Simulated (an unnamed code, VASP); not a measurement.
## Cross-check of SnTeSe between VASP and the unnamed code

Wanted: the spread between two codes on one cell, functional and k mesh. The cell is taken from a series of runs on this material, whose earlier steps may have relaxed, scaled, displaced or heated it; both programs get it as it stands.

Method: plane waves, with VASP 6.6.1 beside it; PBE, in the unnamed code.

### Step 1. The structure

The cell holds 3 atoms: 1 Sn, 1 Se and 1 Te. Cell: a = 4.192 Å, b = 4.192 Å, c = 30.000 Å, α = 90.0°, β = 90.0°, γ = 120.0°. Vacuum lies along c.

Structure file:

```xyz
3
Lattice="4.1922 0.0000 0.0000 -2.0961 3.6306 0.0000 0.0000 0.0000 30.0000" Properties=species:S:1:pos:R:3
Sn    0.0000    0.0000   10.0432
Se    0.0000    2.4204   11.5521
Te    2.0961    1.2102    8.3047
```

### Step 2. VASP: zone-centre phonons, PBE

Second derivatives magnify differences that forces hide, and they need a tight electronic threshold.

Lines of VASP's logs that name or quote its potential files are left out.

File INCAR:

```
SYSTEM = SnTeSe
PREC = Accurate
ENCUT = 500
EDIFF = 1E-08
NELM = 120
ISMEAR = 1
SIGMA = 0.2
LREAL = .FALSE.
ALGO = Normal
GGA = PE
NBANDS = 19
LORBIT = 11
LWAVE = .FALSE.
LCHARG = .FALSE.
ISIF = 2
LDIPOL = .TRUE.
IDIPOL = 3
DIPOL = 0.5 0.5 0.332
LVHAR = .TRUE.
IBRION = 8
LASPH = .TRUE.
GGA_COMPAT = .FALSE.
EFERMI = MIDGAP
NELMDL = -8
KPAR = 2
```

File POSCAR:

```
SnTeSe
1.0
    4.1922428927      0.0000000000      0.0000000000
   -2.0961214463      3.6305888439      0.0000000000
    0.0000000000      0.0000000000     30.0000000000
Sn Se Te
1 1 1
Direct
    0.0000000000      0.0000000000      0.3347732470
    0.3333333333      0.6666666667      0.3850708312
    0.6666666667      0.3333333333      0.2768225883
```

File KPOINTS:

```
Automatic mesh
0
Gamma
12 12 1
0 0 0
```

The projector-augmented-wave data sets are Sn_d, Se and Te (PBE family, release 64).

Run with:

```bash
> mpirun -np 2 vasp_std
```

Numbers of over 12 decimals in the logs are rounded to 6 here.

The program printed:

```text
[banner, memory and clock lines left out]
running    2 mpi-ranks, on    1 nodes
 distrk:  each k-point on    1 cores,    2 groups
 distr:  one band on    1 cores,    1 groups

 POSCAR found type information on POSCAR SnSeTe
 POSCAR found :  3 types and       3 ions
 LDA part: xc-table for (Slater+PW92), standard interpolation
 POSCAR, INCAR and KPOINTS ok, starting setup
 FFT: planning ... GRIDC
 FFT: planning ... GRID_SOFT
 FFT: planning ... GRID
 WAVECAR not read
 entering main loop
       N       E                     dE             d eps       ncg     rms          rms(c)
DAV:   1     0.161764207315E+03    0.16176E+03   -0.97265E+03   874   0.950E+02
DAV:   2     0.724187896658E+01   -0.15452E+03   -0.15137E+03  1012   0.206E+02
DAV:   3    -0.105462471402E+02   -0.17788E+02   -0.17713E+02   901   0.789E+01
DAV:   4    -0.111264633396E+02   -0.58022E+00   -0.57930E+00  1068   0.173E+01
DAV:   5    -0.111353098845E+02   -0.88465E-02   -0.88461E-02  1057   0.194E+00
DAV:   6    -0.111354219447E+02   -0.11206E-03   -0.11206E-03  1082   0.199E-01
DAV:   7    -0.111354259327E+02   -0.39880E-05   -0.39877E-05  1100   0.323E-02
DAV:   8    -0.111354260072E+02   -0.74577E-07   -0.74578E-07  1082   0.421E-03    0.516E+00
DAV:   9    -0.109094474590E+02    0.22598E+00   -0.84705E-01   872   0.672E+00    0.316E+00
DAV:  10    -0.109085841803E+02    0.86328E-03   -0.39386E-01   767   0.328E+00    0.105E+00
DAV:  11    -0.109020388658E+02    0.65453E-02   -0.95714E-02   868   0.146E+00    0.355E-01
DAV:  12    -0.109011615074E+02    0.87736E-03   -0.63239E-03   955   0.610E-01    0.234E-01
DAV:  13    -0.109012603788E+02   -0.98871E-04   -0.28179E-03   883   0.223E-01    0.916E-02
DAV:  14    -0.109012774327E+02   -0.17054E-04   -0.80925E-04   963   0.153E-01    0.327E-02
[...]
DAV:  24    -0.109013993244E+02   -0.18781E-05   -0.37157E-08   702   0.731E-04    0.293E-04
DAV:  25    -0.109013995036E+02   -0.17920E-06   -0.10853E-09   830   0.250E-04    0.191E-04
DAV:  26    -0.109013996819E+02   -0.17834E-06    0.51178E-10   752   0.126E-04    0.763E-05
DAV:  27    -0.109013999075E+02   -0.22554E-06   -0.11021E-09   762   0.147E-04    0.516E-05
DAV:  28    -0.109013999843E+02   -0.76882E-07    0.12849E-09   779   0.642E-05    0.228E-05
DAV:  29    -0.109014000587E+02   -0.74363E-07    0.10398E-09   615   0.656E-05    0.302E-05
DAV:  30    -0.109014000717E+02   -0.13029E-07    0.15505E-09   643   0.271E-05    0.149E-05
DAV:  31    -0.109014000802E+02   -0.84528E-08    0.15516E-09   596   0.200E-05
   1 F= -.10901400E+02 E0= -.10903615E+02  d E =0.664358E-02
 Linear response reoptimize wavefunctions to high precision
DAV:   1    -0.109014000828E+02   -0.26703E-08    0.15633E-09   684   0.117E-05
DAV:   2    -0.109014000828E+02   -0.18190E-11    0.15716E-09   502   0.484E-06
DAV:   3    -0.109014000828E+02    0.54570E-11    0.15771E-09   496   0.298E-06
 Linear response DOF=           6
 Linear response progress:
  Degree of freedom:   1/  6
       N       E                     dE             d eps       ncg     rms          rms(c)
RMM:   1    -0.211139063480E+00   -0.21114E+00    0.53824E-01  3319   0.122E+01
RMM:   2    -0.216491652832E+00   -0.53526E-02   -0.15117E-02  5101   0.853E-01    0.815E-02
RMM:   3    -0.216355815987E+00    0.13584E-03   -0.12804E-03  5541   0.246E-01    0.428E-02
RMM:   4    -0.216115189835E+00    0.24063E-03   -0.13864E-04  5719   0.820E-02    0.209E-02
RMM:   5    -0.215989762455E+00    0.12543E-03   -0.24618E-05  5593   0.349E-02    0.587E-03
RMM:   6    -0.215989642019E+00    0.12044E-06   -0.35576E-06  6255   0.135E-02    0.274E-03
RMM:   7    -0.215999934895E+00   -0.10293E-04   -0.52143E-07  6012   0.513E-03    0.368E-04
RMM:   8    -0.215999459358E+00    0.47554E-06   -0.25368E-07  6359   0.207E-03    0.251E-04
RMM:   9    -0.216001301651E+00   -0.18423E-05    0.30467E-08  6053   0.922E-04    0.258E-05
RMM:  10    -0.216001560475E+00   -0.25882E-06    0.62827E-08  6526   0.425E-04    0.228E-05
RMM:  11    -0.216001649556E+00   -0.89081E-07    0.10040E-08  6285   0.203E-04    0.179E-05
RMM:  12    -0.216001716143E+00   -0.66587E-07    0.13870E-08  6322   0.108E-04    0.428E-06
[...]
N       E                     dE             d eps       ncg     rms          rms(c)
RMM:   1    -0.232996324415E+00   -0.23300E+00    0.10279E+00   888   0.131E+01
RMM:   2    -0.255890255928E+00   -0.22894E-01   -0.31406E-02  1459   0.109E+00    0.481E-01
RMM:   3    -0.234221541809E+00    0.21669E-01   -0.33946E-02  1524   0.666E-01    0.320E-01
RMM:   4    -0.228092284762E+00    0.61293E-02   -0.32737E-03  1439   0.262E-01    0.889E-02
RMM:   5    -0.227071363513E+00    0.10209E-02   -0.17429E-03  1507   0.169E-01    0.446E-02
RMM:   6    -0.227061736978E+00    0.96265E-05   -0.12120E-04  1566   0.530E-02    0.393E-02
RMM:   7    -0.226961189280E+00    0.10055E-03   -0.86867E-05  1396   0.392E-02    0.126E-02
RMM:   8    -0.226964753373E+00   -0.35641E-05   -0.14293E-05  1566   0.166E-02    0.590E-03
RMM:   9    -0.227015302142E+00   -0.50549E-04   -0.55995E-06  1402   0.102E-02    0.177E-03
RMM:  10    -0.227024163744E+00   -0.88616E-05   -0.42309E-06  1452   0.563E-03    0.171E-03
RMM:  11    -0.227034027725E+00   -0.98640E-05   -0.37560E-06  1481   0.452E-03    0.523E-04
[...]
RMM:   7    -0.811740807917E-01   -0.59688E-05   -0.14048E-07  5668   0.135E-03    0.343E-04
RMM:   8    -0.811762370688E-01   -0.21563E-05   -0.47702E-08  5913   0.508E-04    0.780E-05
RMM:   9    -0.811761133074E-01    0.12376E-06    0.10866E-07  5981   0.198E-04    0.179E-05
RMM:  10    -0.811761620784E-01   -0.48771E-07   -0.62169E-08  6447   0.618E-05    0.109E-05
RMM:  11    -0.811762415287E-01   -0.79450E-07    0.13036E-08  5669   0.247E-05    0.464E-06
RMM:  12    -0.811762577109E-01   -0.16182E-07    0.24283E-08  6147   0.904E-06    0.148E-06
RMM:  13    -0.811762562918E-01    0.14191E-08    0.20100E-09  5285   0.296E-06    0.564E-07
 first order change of Fermi-energy   0.75992E-04
 force on displaced ion       2 direction 1 :  -1.602  -0.001  -0.000
 Linear response progress:
  Degree of freedom:   4/  6
       N       E                     dE             d eps       ncg     rms          rms(c)
RMM:   1    -0.113299428783E+00   -0.11330E+00    0.52414E-02  1638   0.150E+00
RMM:   2    -0.104203991544E+00    0.90954E-02   -0.70420E-03  1413   0.394E-01    0.159E-01
RMM:   3    -0.102542666462E+00    0.16613E-02   -0.38659E-03  1329   0.213E-01    0.109E-01
[... 3 lines left out ...]
RMM:   7    -0.102064000408E+00   -0.99941E-04   -0.82555E-06  1461   0.100E-02    0.201E-03
RMM:   8    -0.102071347959E+00   -0.73476E-05   -0.68732E-07  1509   0.282E-03    0.167E-03
RMM:   9    -0.102115141233E+00   -0.43793E-04   -0.14745E-06  1309   0.328E-03    0.131E-03
RMM:  10    -0.102123736799E+00   -0.85956E-05   -0.48809E-07  1436   0.154E-03    0.550E-04
RMM:  11    -0.102140900925E+00   -0.17164E-04   -0.89781E-07  1343   0.194E-03    0.272E-04
RMM:  12    -0.102140792465E+00    0.10846E-06    0.43239E-08  1507   0.504E-04    0.198E-04
RMM:  13    -0.102141145841E+00   -0.35338E-06   -0.11378E-07  1362   0.912E-04    0.801E-05
RMM:  14    -0.102140717599E+00    0.42824E-06   -0.40639E-07  1518   0.220E-04    0.684E-05
[...]
RMM:  18    -0.102138194837E+00    0.62493E-07   -0.76156E-08  1518   0.315E-05    0.453E-06
RMM:  19    -0.102138131074E+00    0.63763E-07   -0.15603E-08  1441   0.206E-05    0.354E-06
RMM:  20    -0.102138177431E+00   -0.46357E-07   -0.33522E-10  1396   0.809E-06    0.112E-06
RMM:  21    -0.102138241308E+00   -0.63877E-07    0.92003E-09  1275   0.630E-06    0.146E-06
RMM:  22    -0.102138325235E+00   -0.83927E-07    0.27132E-09  1295   0.374E-06    0.553E-07
RMM:  23    -0.102138377882E+00   -0.52648E-07    0.34654E-09  1198   0.250E-06    0.567E-07
RMM:  24    -0.102138395562E+00   -0.17680E-07    0.13473E-09   955   0.181E-06    0.339E-07
RMM:  25    -0.102138397077E+00   -0.15148E-08    0.57729E-10   698   0.114E-06    0.910E-08
 first order change of Fermi-energy  -0.45966E+00
 force on displaced ion       2 direction 3 :  -0.000   0.000  -6.932
 Linear response progress:
  Degree of freedom:   5/  6
       N       E                     dE             d eps       ncg     rms          rms(c)
RMM:   1    -0.452024076868E-01   -0.45202E-01    0.36102E-02  6354   0.885E-01
RMM:   2    -0.450102030971E-01    0.19220E-03   -0.20787E-03  5047   0.226E-01    0.678E-02
RMM:   3    -0.451229919683E-01   -0.11279E-03   -0.15367E-04  5446   0.681E-02    0.452E-02
RMM:   4    -0.452650327190E-01   -0.14204E-03   -0.27576E-05  5572   0.311E-02    0.130E-02
RMM:   5    -0.453165919398E-01   -0.51559E-04   -0.27015E-06  5968   0.108E-02    0.349E-03
RMM:   6    -0.453203687758E-01   -0.37768E-05   -0.51394E-07  5571   0.389E-03    0.579E-04
RMM:   7    -0.453222612883E-01   -0.18925E-05   -0.63316E-08  5852   0.103E-03    0.256E-04
RMM:   8    -0.453233688512E-01   -0.11076E-05    0.70637E-08  5526   0.434E-04    0.472E-05
RMM:   9    -0.453233672903E-01    0.15610E-08   -0.13462E-08  6318   0.134E-04    0.237E-05
 first order change of Fermi-energy  -0.11071E-03
 force on displaced ion       3 direction 1 :  -1.907   0.000   0.000
 Linear response progress:
  Degree of freedom:   6/  6
       N       E                     dE             d eps       ncg     rms          rms(c)
RMM:   1    -0.761233845223E-01   -0.76123E-01    0.37552E-02  1640   0.122E+00
RMM:   2    -0.684902717625E-01    0.76331E-02   -0.66196E-03  1418   0.384E-01    0.155E-01
RMM:   3    -0.670059884044E-01    0.14843E-02   -0.37187E-03  1373   0.213E-01    0.112E-01
RMM:   4    -0.663520475354E-01    0.65394E-03   -0.35372E-04  1333   0.857E-02    0.504E-02
RMM:   5    -0.663574940637E-01   -0.54465E-05   -0.90818E-05  1411   0.395E-02    0.271E-02
RMM:   6    -0.664307073476E-01   -0.73213E-04   -0.17862E-05  1471   0.175E-02    0.122E-02
RMM:   7    -0.665187944827E-01   -0.88087E-04   -0.67531E-06  1375   0.100E-02    0.235E-03
RMM:   8    -0.665533599859E-01   -0.34566E-04   -0.11640E-06  1508   0.404E-03    0.131E-03
RMM:   9    -0.665988611427E-01   -0.45501E-04   -0.13112E-06  1311   0.312E-03    0.776E-04
RMM:  10    -0.666098769906E-01   -0.11016E-04   -0.61460E-07  1427   0.169E-03    0.357E-04
RMM:  11    -0.666207803566E-01   -0.10903E-04   -0.69230E-07  1365   0.183E-03    0.235E-04
RMM:  12    -0.666217462221E-01   -0.96587E-06    0.88453E-08  1474   0.693E-04    0.134E-04
RMM:  13    -0.666216710559E-01    0.75166E-07   -0.23862E-07  1335   0.739E-04    0.702E-05
RMM:  14    -0.666211531780E-01    0.51788E-06    0.45401E-07  1423   0.342E-04    0.426E-05
[...]
RMM:  18    -0.666189088592E-01    0.14102E-06    0.12284E-08  1453   0.369E-05    0.291E-06
RMM:  19    -0.666189262472E-01   -0.17388E-07    0.38565E-09  1407   0.153E-05    0.198E-06
RMM:  20    -0.666190291229E-01   -0.10288E-06    0.44432E-09  1408   0.127E-05    0.143E-06
RMM:  21    -0.666190746248E-01   -0.45502E-07   -0.77102E-09  1351   0.456E-06    0.839E-07
RMM:  22    -0.666191701145E-01   -0.95490E-07   -0.19065E-09  1374   0.491E-06    0.669E-07
RMM:  23    -0.666191812090E-01   -0.11095E-07    0.26679E-09   912   0.202E-06    0.358E-07
RMM:  24    -0.666192036041E-01   -0.22395E-07    0.19814E-09   964   0.201E-06    0.133E-07
RMM:  25    -0.666192055323E-01   -0.19282E-08   -0.92807E-10   701   0.109E-06    0.823E-08
 first order change of Fermi-energy  -0.24436E+01
 force on displaced ion       3 direction 3 :  -0.000   0.000  -6.979
 Linear response finished
```

From OUTCAR (step 2):

```text
ion  position               nearest neighbor table
   1  0.000  0.000  0.335-   2 2.85   2 2.85   2 2.85   3 2.98   3 2.98   3 2.98
   2  0.333  0.667  0.385-   1 2.85   1 2.85   1 2.85
   3  0.667  0.333  0.277-   1 2.98   1 2.98   1 2.98

  LATTYP: Found a hexagonal cell.
 ALAT       =     4.1922428927
 C/A-ratio  =     7.1560739127

 Subroutine GETGRP returns: Found  6 space group operations
 (whereof  6 operations were pure point group operations)

The static configuration has the point symmetry C_3v.

 Found     19 irreducible k-points:

   k-points           NKPTS =     19   k-points in BZ     NKDIM =     19   number of bands    NBANDS=     19

   dimension x,y,z NGX =    32 NGY =   32 NGZ =  224
   dimension x,y,z NGXF=    64 NGYF=   64 NGZF=  448

   ENCUT  =  500.0 eV  36.75 Ry    6.06 a.u.   7.64  7.64 54.70*2*pi/ulx,y,z

   NELECT =      26.0000    total number of electrons

 k-points in reciprocal lattice and weights: Automatic mesh
   0.00000000  0.00000000  0.00000000       0.007
   0.08333333 -0.00000000  0.00000000       0.042
   0.16666667 -0.00000000  0.00000000       0.042
   0.25000000  0.00000000  0.00000000       0.042
   0.33333333 -0.00000000  0.00000000       0.042
   0.41666667 -0.00000000  0.00000000       0.042
   0.50000000  0.00000000  0.00000000       0.021
   0.08333333  0.08333333  0.00000000       0.042
   0.16666667  0.08333333  0.00000000       0.083
[...]
0.33333333  0.25000000  0.00000000       0.083
   0.33333333  0.33333333  0.00000000       0.014

 dipolmoment           0.000000      0.000000      0.034701 electrons x Angstroem

 average (electrostatic) potential at core
       1-110.6902       2 -61.3174       3 -97.2627

  Total       -2.2146366     -2.2146366      0.0153031     -0.0000000      0.0000000     -0.0000000
  in kB       -7.7708458     -7.7708458      0.0536962     -0.0000000      0.0000000     -0.0000000
  external PRESSURE =      -5.1626651 kB  Pullay stress =       0.0000000 kB

  energy-cutoff  :      500.00
  volume of cell :      456.61
      direct lattice vectors                 reciprocal lattice vectors
     4.192242893  0.000000000  0.000000000     0.238535797  0.137718707  0.000000000
    -2.096121446  3.630588844  0.000000000     0.000000000  0.275437413  0.000000000
     0.000000000  0.000000000 30.000000000     0.000000000  0.000000000  0.033333333

 POSITION                                       TOTAL-FORCE (eV/Angst)
 -----------------------------------------------------------------------------------
      0.00000      0.00000     10.04320        -0.000000     -0.000000     -0.003011
     -0.00000      2.42039     11.55212        -0.000000      0.000000      0.009865
      2.09612      1.21020      8.30468         0.000000     -0.000000     -0.006854
 -----------------------------------------------------------------------------------
    total drift:                                0.000000      0.000000      0.000023

 Eigenvectors and eigenvalues of the dynamical matrix
 ----------------------------------------------------

   1 f  =    5.790246 THz    36.381189 2PiTHz  193.141819 cm-1    23.946523 meV
             X         Y         Z           dx          dy          dz
      0.000000  0.000000 10.043197    -0.000000    0.000000   -0.617762
     -0.000000  2.420393 11.552125    -0.000000    0.000000    0.703902
      2.096121  1.210196  8.304678     0.000000   -0.000000    0.350560

   2 f  =    3.919046 THz    24.624094 2PiTHz  130.725313 cm-1    16.207866 meV
             X         Y         Z           dx          dy          dz
      0.000000  0.000000 10.043197    -0.000000    0.000000    0.207249
     -0.000000  2.420393 11.552125     0.000000   -0.000000    0.575776
      2.096121  1.210196  8.304678     0.000000   -0.000000   -0.790904

   3 f  =    3.042409 THz    19.116020 2PiTHz  101.483843 cm-1    12.582387 meV
             X         Y         Z           dx          dy          dz
      0.000000  0.000000 10.043197    -0.623853   -0.482759    0.000000
     -0.000000  2.420393 11.552125     0.398391    0.308289    0.000000
      2.096121  1.210196  8.304678     0.278485    0.215501    0.000000

   4 f  =    3.042409 THz    19.116020 2PiTHz  101.483843 cm-1    12.582387 meV
             X         Y         Z           dx          dy          dz
      0.000000  0.000000 10.043197     0.482759   -0.623853    0.000000
     -0.000000  2.420393 11.552125    -0.308289    0.398391    0.000000
      2.096121  1.210196  8.304678    -0.215501    0.278485   -0.000000

   5 f  =    2.284818 THz    14.355934 2PiTHz   76.213321 cm-1     9.449243 meV
             X         Y         Z           dx          dy          dz
      0.000000  0.000000 10.043197    -0.112493   -0.087051    0.000000
     -0.000000  2.420393 11.552125    -0.559137   -0.432681    0.000000
      2.096121  1.210196  8.304678     0.547879    0.423968    0.000000

   6 f  =    2.284818 THz    14.355934 2PiTHz   76.213321 cm-1     9.449243 meV
             X         Y         Z           dx          dy          dz
      0.000000  0.000000 10.043197    -0.087051    0.112493   -0.000000
     -0.000000  2.420393 11.552125    -0.432681    0.559137   -0.000000
      2.096121  1.210196  8.304678     0.423968   -0.547879    0.000000

   7 f/i=    0.023754 THz     0.149248 2PiTHz    0.792334 cm-1     0.098237 meV
             X         Y         Z           dx          dy          dz
      0.000000  0.000000 10.043197    -0.374642    0.466007    0.000000
     -0.000000  2.420393 11.552125    -0.311017    0.386865    0.000000
      2.096121  1.210196  8.304678    -0.394331    0.490498    0.000000

   8 f/i=    0.023754 THz     0.149248 2PiTHz    0.792334 cm-1     0.098237 meV
             X         Y         Z           dx          dy          dz
      0.000000  0.000000 10.043197     0.466007    0.374642    0.000000
     -0.000000  2.420393 11.552125     0.386865    0.311017    0.000000
      2.096121  1.210196  8.304678     0.490498    0.394331    0.000000

   9 f/i=    1.195855 THz     7.513777 2PiTHz   39.889419 cm-1     4.945655 meV
             X         Y         Z           dx          dy          dz
      0.000000  0.000000 10.043197    -0.000000   -0.000000    0.758563
     -0.000000  2.420393 11.552125    -0.000000   -0.000000    0.415937
      2.096121  1.210196  8.304678    -0.000000   -0.000000    0.501576

 ELASTIC MODULI CONTR FROM IONIC RELAXATION (kBar)
 Direction    XX          YY          ZZ          XY          YZ          ZX
 --------------------------------------------------------------------------------
 XX         -33.8812    -23.0429    -58.2192     -0.0000     -1.7981     -0.0000
 YY         -23.0429    -33.8812    -58.2192     -0.0000      1.7981      0.0000
 ZZ         -58.2192    -58.2192   -124.0486     -0.0000     -0.0000     -0.0000
 XY          -0.0000     -0.0000     -0.0000     -5.4191      0.0000     -2.6964
 YZ          -1.7981      1.7981     -0.0000      0.0000    -19.3795     -0.0000
 ZX          -0.0000      0.0000     -0.0000     -2.6964     -0.0000    -60.0058
 --------------------------------------------------------------------------------

 vacuum level on the upper side and lower side of the slab         2.247         1.835
```

The gap is read on the k-mesh alone, so it is an upper bound where the band edges lie off the mesh. Energies printed during the response cycles are not total energies of the cell. The gap is under twice the smearing width, so the edge states are partly filled and the run can't tell a small gap from a semimetal. Methfessel-Paxton smearing is not meant for a cell with a gap.

### A fault in the set-up: the dipole correction in a response run

The input of VASP's phonon run in step 2 combines linear response (IBRION = 8) with the dipole correction (LDIPOL). VASP doesn't warn of that, but in this version the combination can spoil the modes that move atoms along the normal. The modes show it: a free slab can be moved in any direction at no cost, so three of them must be zero, yet only two lie within 10 cm⁻¹ of zero.

The rerun leaves the dipole correction out. Changes to INCAR:

```diff
-LDIPOL = .TRUE.
-IDIPOL = 3
-DIPOL = 0.5 0.5 0.332
-LVHAR = .TRUE.
-KPAR = 2
+KPAR = 8
```

KPAR shares the k points among the ranks. The runs of the test:

| run | LDIPOL |
| --- | --- |
| first run | on |
| rerun | off |
| finite displacements | on |

The modes in cm⁻¹, with imaginary ones negative and each column sorted, so that a row need not be the same vibration throughout:

| no. | first run | rerun | finite displacements |
| --- | --- | --- | --- |
| 1 | -39.9 | -0.8 | -0.5 |
| 2 | -0.8 | -0.8 | -0.5 |
| 3 | -0.8 | -0.3 | -0.2 |
| 4 | 76.2 | 76.2 | 76.2 |
| 5 | 76.2 | 76.2 | 76.2 |
| 6 | 101.5 | 101.4 | 101.2 |
| 7 | 101.5 | 101.4 | 101.2 |
| 8 | 130.7 | 132.5 | 132.8 |
| 9 | 193.1 | 200.5 | 201.0 |

Finite displacements (IBRION = 6) are an independent check, and do work with the dipole correction. Row by row, the rerun and that check differ by at most 0.5 cm⁻¹. The first run was on 2 MPI ranks of Intel Xeon 6975P-C (Granite Rapids), shared host. The new runs used another build of VASP 6.6.1, on 8 MPI ranks of AMD EPYC (Zen 4) in a virtual machine, shared host.

Row by row, the first run and the rerun differ most at no. 1 (-39.9 against -0.8 cm⁻¹) and no. 9 (193.1 against 200.5 cm⁻¹). These values supersede the first ones. Other numbers and conclusions above still rest on the first settings, and may be off too.

(Continued in part 2 of 2.)

[Lines on the potential files, build, host, timing and source positions are cut from VASP's logs without a mark.]

[Logs are printed without paths, hosts, clocks, repeated set-up lines and the standing remarks that a program may print on its own settings, such as how far it seeks lower states.]

[Hosts, paths, dates, database ids (printed as entryN), source tags and the programs' standing remarks are cut or masked in the printed files.]

[VASP runs that did not converge can be left out without a line of their own.]
